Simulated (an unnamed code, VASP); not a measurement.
**Cross-check of As2PtS2 between VASP and the unnamed code**

Wanted: the spread between two codes on one cell, functional and k mesh. The cell is taken from a series of runs on this material, whose earlier steps may have relaxed, scaled, displaced or heated it; both programs get it as it stands.

Program: the unnamed code. Level of theory: plane waves, with VASP 6.6.1 beside it; G0W0 gap at PBE. Results are calculated unless marked as measured.

## 1. The starting structure

The cell holds 5 atoms: 1 Pt, 2 S and 2 As. Its edges and angles: a = 3.601 Å, b = 3.601 Å, c = 35.100 Å, α = 90.0°, β = 90.0°, γ = 120.0°. Vacuum lies along c.

## 2. VASP: G0W0 gap, PBE

Quasiparticle shifts depend on high empty states and on the cores, so they are the hardest test of two PAW sets.

Lines of VASP's logs that name or quote its potential files are left out.

The run reads the wave functions of an earlier VASP run, which isn't shown here.

INCAR reads:

```
SYSTEM = As2PtS2
PREC = Accurate
ENCUT = 340
ISMEAR = 0
SIGMA = 0.01
LREAL = .FALSE.
GGA = PE
NBANDS = 254
LASPH = .TRUE.
ALGO = EVGW0
NELMGW = 1
ENCUTGW = 41
NOMEGA = 64
PRECFOCK = Fast
NBANDSGW = 28
LWAVE = .FALSE.
LCHARG = .FALSE.
```

POSCAR reads:

```
As2PtS2
1.0
    3.6008887354      0.0000000000      0.0000000000
   -1.8004443677      3.1184611211      0.0000000000
    0.0000000000      0.0000000000     35.1000000000
Pt S As
1 2 2
Direct
    0.0000000000      0.0000000000      0.4502861351
    0.3333333333      0.6666666667      0.4844125448
    0.6666666667      0.3333333333      0.4152999303
    0.0000000000      0.0000000000      0.5847000697
    0.6666666667      0.3333333333      0.5459293210
```

KPOINTS reads:

```
Automatic mesh
0
Gamma
6 6 1
0 0 0
```

The projector-augmented-wave data sets are Pt_sv_GW, S_GW and As_GW (PBE family, release 64).

Launch:

```
$ export OMP_NUM_THREADS=3
$ mpirun -np 1 vasp_std
```

Numbers of over 12 decimals in the logs are rounded to 6 here.

Log:

```text
[banner, memory and clock lines left out]
running    1 mpi-ranks, on    1 nodes
 distrk:  each k-point on    1 cores,    1 groups
 distr:  one band on    1 cores,    1 groups
 Offloading initialized ...    1 GPUs detected
 POSCAR found type information on POSCAR PtS As
 POSCAR found :  3 types and       5 ions
|                                                                             |
|           W    W    AA    RRRRR   N    N  II  N    N   GGGG   !!!           |
|           W    W   A  A   R    R  NN   N  II  NN   N  G    G  !!!           |
|           W    W  A    A  R    R  N N  N  II  N N  N  G       !!!           |
|           W WW W  AAAAAA  RRRRR   N  N N  II  N  N N  G  GGG   !            |
|           WW  WW  A    A  R   R   N   NN  II  N   NN  G    G                |
|           W    W  A    A  R    R  N    N  II  N    N   GGGG   !!!           |
|                                                                             |
|     The default for ENCUTGWSOFT is different in this version of VASP.       |
|     please manually set ENCUTGWSOFT =41 in the INCAR file.                  |
|                                                                             |

 LDA part: xc-table for (Slater+PW92), standard interpolation
 found WAVECAR, reading the header
 POSCAR, INCAR and KPOINTS ok, starting setup
 FFT: planning ... GRIDC
 FFT: planning ... GRID_SOFT
 FFT: planning ... GRID
 reading WAVECAR
 the WAVECAR file was read successfully
 initial charge from wavefunction

 The Fermi energy was updated, please check that it is located mid-gap
 values below the HOMO (VB) or above the LUMO (CB) will cause erroneous energies
 E-fermi :  -1.8853

 calculate exact exchange contribution
 the WAVEDER file was read successfully
|                                                                             |
|           W    W    AA    RRRRR   N    N  II  N    N   GGGG   !!!           |
|           W    W   A  A   R    R  NN   N  II  NN   N  G    G  !!!           |
|           W    W  A    A  R    R  N N  N  II  N N  N  G       !!!           |
|           W WW W  AAAAAA  RRRRR   N  N N  II  N  N N  G  GGG   !            |
|           WW  WW  A    A  R   R   N   NN  II  N   NN  G    G                |
|           W    W  A    A  R    R  N    N  II  N    N   GGGG   !!!           |
|                                                                             |
|     Automatic setting of frequency mesh for GW failed. Frequency mesh       |
|     properly not suitable for determining QP energies. Consider             |
|     increasing number of kpoints.                                           |
|                                                                             |

energies w=
    0.000    0.000    1.039    0.000    2.076    0.000    3.109    0.000
    4.136    0.000    5.155    0.000    6.165    0.000    7.164    0.000
    8.152    0.000    9.128    0.000   10.091    0.000   11.042    0.000
   11.980    0.000   12.907    0.000   13.822    0.000   14.726    0.000
   15.620    0.000   16.506    0.000   17.384    0.000   18.255    0.000
   19.122    0.000   19.985    0.000   20.847    0.000   21.708    0.000
   22.571    0.000   23.437    0.000   24.309    0.000   25.188    0.000
   26.076    0.000   26.976    0.000   27.891    0.000   28.822    0.000
   29.773    0.000   30.748    0.000   31.748    0.000   32.778    0.000
   33.843    0.000   34.946    0.000   36.094    0.000   37.290    0.000
   38.543    0.000   39.860    0.000   41.248    0.000   42.718    0.000
   44.281    0.000   45.949    0.000   47.739    0.000   49.668    0.000
   51.757    0.000   54.032    0.000   56.524    0.000   59.271    0.000
   62.319    0.000   65.724    0.000   69.561    0.000   73.920    0.000
   78.923    0.000   84.727    0.000   91.545    0.000   99.671    0.000
  109.523    0.000  121.710    0.000  137.168    0.000  157.401    0.000
 responsefunction array rank=     258
 LDA part: xc-table for (Slater+PW92), standard interpolation

 allocating  64 responsefunctions rank=   258
 shmem allocating  64 responsefunctions rank=   258
 response function shared by NCSHMEM nodes    1
 Doing            64  frequencies on each core in blocks of            64
NQ=   1    0.0000    0.0000    0.0000,
|.........|.........|.........|.........|.........|.........|.........|.........
 performed        436000 updates of chi_q(r,r)
 total number of BLAS operations        155.48 Gflops
NQ=   2    0.1667    0.0000    0.0000,
|.........|.........|.........|.........|.........|.........|.........|.........
 performed       1157000 updates of chi_q(r,r)
 total number of BLAS operations        442.32 Gflops
NQ=   3    0.3333    0.0000    0.0000,
|.........|.........|.........|.........|.........|.........|.........|.........
 performed       1878000 updates of chi_q(r,r)
 total number of BLAS operations        760.86 Gflops
NQ=   4    0.5000    0.0000    0.0000,
|.........|.........|.........|.........|.........|.........|.........|.........
 performed       2470000 updates of chi_q(r,r)
 total number of BLAS operations       1047.94 Gflops
NQ=   5    0.1667    0.1667    0.0000,
|.........|.........|.........|.........|.........|.........|.........|.........
 performed       3233000 updates of chi_q(r,r)
 total number of BLAS operations       1382.47 Gflops
NQ=   6    0.3333    0.1667    0.0000,
|.........|.........|.........|.........|.........|.........|.........|.........
 performed       4082000 updates of chi_q(r,r)
 total number of BLAS operations       1773.70 Gflops
NQ=   7    0.3333    0.3333    0.0000,
|.........|.........|.........|.........|.........|.........|.........|.........
 performed       4589000 updates of chi_q(r,r)
 total number of BLAS operations       2044.03 Gflops
 resolving degeneracies of screened two electron integrals

 calculate QP shifts <psi_nk| G(iteration)W_0 |psi_nk>: iteration 1
 entering main loop
```

OUTCAR, selected parts (step 2):

```text
ion  position               nearest neighbor table
   1  0.000  0.000  0.450-   2 2.40   2 2.40   2 2.40   3 2.41   3 2.41   3 2.41
   2  0.333  0.667  0.484-   1 2.40   1 2.40   1 2.40
   3  0.667  0.333  0.415-   1 2.41   1 2.41   1 2.41
   4  0.000  0.000  0.585-   5 2.48   5 2.48   5 2.48
   5  0.667  0.333  0.546-   4 2.48   4 2.48   4 2.48

  LATTYP: Found a hexagonal cell.
 ALAT       =     3.6008887354
 C/A-ratio  =     9.7475936024

 Subroutine GETGRP returns: Found  6 space group operations
 (whereof  6 operations were pure point group operations)

The static configuration has the point symmetry C_3v.

 Found      7 irreducible k-points:

   k-points           NKPTS =      7   k-points in BZ     NKDIM =     36   number of bands    NBANDS=    254

   dimension x,y,z NGX =    24 NGY =   24 NGZ =  216
   dimension x,y,z NGXF=    48 NGYF=   48 NGZF=  432

   ENCUT  =  340.0 eV  24.99 Ry    5.00 a.u.   5.41  5.41 52.77*2*pi/ulx,y,z

   NELECT =      40.0000    total number of electrons

  energy-cutoff  :      340.00
  volume of cell :      394.15
      direct lattice vectors                 reciprocal lattice vectors
     3.600888735  0.000000000  0.000000000     0.277709219  0.160335493 -0.000000000
    -1.800444368  3.118461121  0.000000000     0.000000000  0.320670985  0.000000000
     0.000000000  0.000000000 35.100000000     0.000000000 -0.000000000  0.028490028

 k-points in reciprocal lattice and weights: Automatic mesh
   0.00000000  0.00000000  0.00000000       0.028
   0.16666667  0.00000000  0.00000000       0.167
   0.33333333  0.00000000  0.00000000       0.167
   0.50000000  0.00000000  0.00000000       0.083
   0.16666667  0.16666667  0.00000000       0.167
   0.33333333  0.16666667  0.00000000       0.333
   0.33333333  0.33333333  0.00000000       0.056

 E-fermi :  -1.8853

 QP shifts <psi_nk| G(iteration)W_0 |psi_nk>: iteration 1
 for sc-GW calculations column KS-energies equals QP-energies in previous step
 and V_xc(KS)=  KS-energies - (<T + V_ion + V_H > + <T+V_H+V_ion>^1  + <V_x>^1)
 k-point   1 :       0.0000    0.0000    0.0000
  band No.  KS-energies  QP-energies   sigma(KS)   V_xc(KS)     V^pw_x(r,r')   Z            occupation Imag(sigma)
    ...
     17      -3.9355      -4.0448     -13.9173     -13.7772     -15.8001       0.7804       2.0000       0.2869
     18      -3.0333      -3.2208     -11.9950     -11.7581     -13.1671       0.7914       2.0000       0.2079
     19      -3.0333      -3.2208     -11.9950     -11.7581     -13.1671       0.7914       2.0000       0.2079
     20      -2.1541      -2.2484     -11.0889     -10.9703     -11.3918       0.7945       2.0000       0.1014
     21      -0.5509       0.6912     -14.1315     -15.6995     -12.3001       0.7922       0.0000      -0.2502
     22      -0.5509       0.6912     -14.1315     -15.6995     -12.3001       0.7922       0.0000      -0.2502
     23      -0.4771       0.6210      -9.9533     -11.3146      -7.4188       0.8067       0.0000      -0.2470
     24       0.7030       1.8796     -10.4670     -11.9475      -7.5697       0.7947       0.0000      -0.3780
    ...

 k-point   2 :       0.1667    0.0000    0.0000
  band No.  KS-energies  QP-energies   sigma(KS)   V_xc(KS)     V^pw_x(r,r')   Z            occupation Imag(sigma)
    ...
     17      -4.0018      -4.2996     -12.9951     -12.6124     -14.8964       0.7780       2.0000       0.3289
     18      -3.6117      -3.8563     -15.4245     -15.1080     -17.9333       0.7728       2.0000       0.3454
     19      -3.5378      -3.7195     -13.0904     -12.8589     -14.6900       0.7851       2.0000       0.2530
     20      -2.4854      -2.5218     -13.2863     -13.2400     -14.0421       0.7877       2.0000       0.1396
     21      -1.0969      -0.0014     -13.1671     -14.5392     -11.4018       0.7984       0.0000      -0.2058
     22      -0.7999       0.4537     -14.3105     -15.8942     -12.4425       0.7916       0.0000      -0.2469
     23      -0.2061       0.7890      -9.5960     -10.8333      -7.0213       0.8043       0.0000      -0.2801
     24       1.2927       2.5020     -10.0711     -11.5945      -6.9612       0.7938       0.0000      -0.4293
    ...

 k-point   3 :       0.3333    0.0000    0.0000
  band No.  KS-energies  QP-energies   sigma(KS)   V_xc(KS)     V^pw_x(r,r')   Z            occupation Imag(sigma)
    ...
     17      -4.7812      -5.1012     -13.8859     -13.4742     -16.2316       0.7772       2.0000       0.3693
     18      -4.2340      -4.4711     -14.7155     -14.4115     -17.0586       0.7798       2.0000       0.3328
     19      -4.1860      -4.4775     -16.1523     -15.7742     -19.1012       0.7707       2.0000       0.4081
     20      -3.1579      -3.3623     -12.1128     -11.8520     -13.3372       0.7838       2.0000       0.2259
     21      -1.6165      -0.5260     -13.4360     -14.8055     -11.4442       0.7963       0.0000      -0.2225
     22      -0.8487       0.4203     -14.3361     -15.9419     -12.3357       0.7903       0.0000      -0.2662
     23      -0.2045       0.8316     -10.5491     -11.8390      -7.9098       0.8033       0.0000      -0.3022
     24       1.1153       2.0676      -8.8988     -10.0759      -5.7466       0.8090       0.0000      -0.3826
    ...

 k-point   4 :       0.5000    0.0000    0.0000
  band No.  KS-energies  QP-energies   sigma(KS)   V_xc(KS)     V^pw_x(r,r')   Z            occupation Imag(sigma)
    ...
     17      -5.4444      -5.7746     -18.3517     -17.9186     -22.3759       0.7622       2.0000       0.5416
     18      -4.9787      -5.2835     -16.1718     -15.7750     -19.2175       0.7680       2.0000       0.4840
     19      -4.8078      -5.1412     -12.1381     -11.7113     -13.9770       0.7811       2.0000       0.3312
     20      -3.7135      -3.9791     -11.9123     -11.5731     -13.2662       0.7830       2.0000       0.2629
     21      -1.0522       0.1476     -14.2054     -15.7184     -11.9801       0.7930       0.0000      -0.2775
     22      -0.7307       0.5423     -14.4173     -16.0292     -12.3645       0.7898       0.0000      -0.2821
     23      -0.5831       0.3496      -9.6573     -10.8153      -7.0022       0.8054       0.0000      -0.2757
     24       0.8519       1.8588      -9.8528     -11.1039      -6.8306       0.8048       0.0000      -0.3840
    ...

[... 3 further parts left out ...]
```

## Correction: the frequency grid was too coarse

Before these numbers are used, one warning in the log of VASP's run of step 2 needs an answer:

```text
 -----------------------------------------------------------------------------
|                                                                             |
|           W    W    AA    RRRRR   N    N  II  N    N   GGGG   !!!           |
|           W    W   A  A   R    R  NN   N  II  NN   N  G    G  !!!           |
|           W    W  A    A  R    R  N N  N  II  N N  N  G       !!!           |
|           W WW W  AAAAAA  RRRRR   N  N N  II  N  N N  G  GGG   !            |
|           WW  WW  A    A  R   R   N   NN  II  N   NN  G    G                |
|           W    W  A    A  R    R  N    N  II  N    N   GGGG   !!!           |
|                                                                             |
|     Automatic setting of frequency mesh for GW failed. Frequency mesh       |
|     properly not suitable for determining QP energies. Consider             |
|     increasing number of kpoints.                                           |
|                                                                             |
 -----------------------------------------------------------------------------
```

With NOMEGA = 64 and the range left to VASP, the grid reaches 157 eV, and near 10 eV its points lie 0.96 eV apart. Its first step, 1.04 eV, is too large beside a starting gap of 0.54 eV. The warning suggests more k points, but the grid itself can be refined on the same mesh. A coarse grid also brings a wide broadening, because the default CSHIFT goes as OMEGAMAX/NOMEGA, and that shifts the quasiparticle levels.

The rerun takes more frequencies, sets the end of the grid's dense part (OMEGAMAX), and fixes CSHIFT so that grid and broadening can be tested one at a time. After a fresh ground state and empty bands, the GW step runs with these changes:

```diff
-NOMEGA = 64
+NOMEGA = 768
+KPAR = 4
+MAXMEM = 1400
+OMEGAMAX = 30
+CSHIFT = 0.2
```

MAXMEM only caps each rank's memory and KPAR shares the k points among the ranks. Started by `mpirun -np 8 vasp_std`, it gives these band edges in OUTCAR:

```text
 k-point   1 :       0.0000    0.0000    0.0000
  band No.  KS-energies  QP-energies   sigma(KS)   V_xc(KS)     V^pw_x(r,r')   Z            occupation Imag(sigma)
    ...
     20      -2.1541      -2.0967     -10.8961     -10.9703     -11.3918       0.7748       2.0000       0.0128
    ...
 k-point   3 :       0.3333    0.0000    0.0000
  band No.  KS-energies  QP-energies   sigma(KS)   V_xc(KS)     V^pw_x(r,r')   Z            occupation Imag(sigma)
    ...
     21      -1.6165      -0.7940     -13.7248     -14.8055     -11.4442       0.7611       0.0000      -0.0309
```

One finer run alone wouldn't show convergence, so it is part of a series:

| run | NOMEGA | OMEGAMAX (eV) | CSHIFT (eV) | spacing near 10 eV (eV) | grid warning | gap (eV) |
| --- | --- | --- | --- | --- | --- | --- |
| first run | 64 | default | default | 0.96 | yes | 1.722 |
| the same again | 64 | default | default | 0.96 | yes | 1.722 |
| test | 192 | 30 | 0.4 | 0.19 | no | 1.332 |
| test | 192 | 30 | 0.2 | 0.19 | no | 1.277 |
| test | 384 | 30 | 0.2 | 0.14 | no | 1.299 |
| rerun | 768 | 30 | 0.2 | 0.07 | no | 1.303 |

Doubling the grid from 384 to 768 points moves the gap by 3 meV, and the warning is gone. Halving the broadening from 0.4 to 0.2 eV moves it by 55 meV. So the frequency integration is now good to about 0.05 eV. Differences are taken before rounding. The first run was on 1 × NVIDIA H100 80GB HBM3 (shared with other runs) with 1 MPI rank × 3 threads of AMD EPYC 7R13 (Zen 3), shared host. The new runs used another build of VASP 6.6.1, on 8 MPI ranks of AMD EPYC (Zen 4) in a virtual machine, shared host.

The quasiparticle gap on this mesh is 1.30 eV, not 1.72 eV: the first grid put it 0.42 eV (32 %) too high. The smallest direct gap goes from 2.52 to 2.09 eV. Anything else that rests on VASP's first quasiparticle levels still carries the first grid's error. Convergence in the bands, the response cutoff and the k mesh is a separate matter, which this test doesn't settle.

[end of part 1 of 2]

[Lines on the potential files, build, host, timing and source positions are cut from VASP's logs without a mark.]

[Logs are printed without paths, hosts, clocks, repeated set-up lines and the standing remarks that a program may print on its own settings, such as how far it seeks lower states.]

[Hosts, paths, dates, database ids (printed as entryN), source tags and the programs' standing remarks are cut or masked in the printed files.]
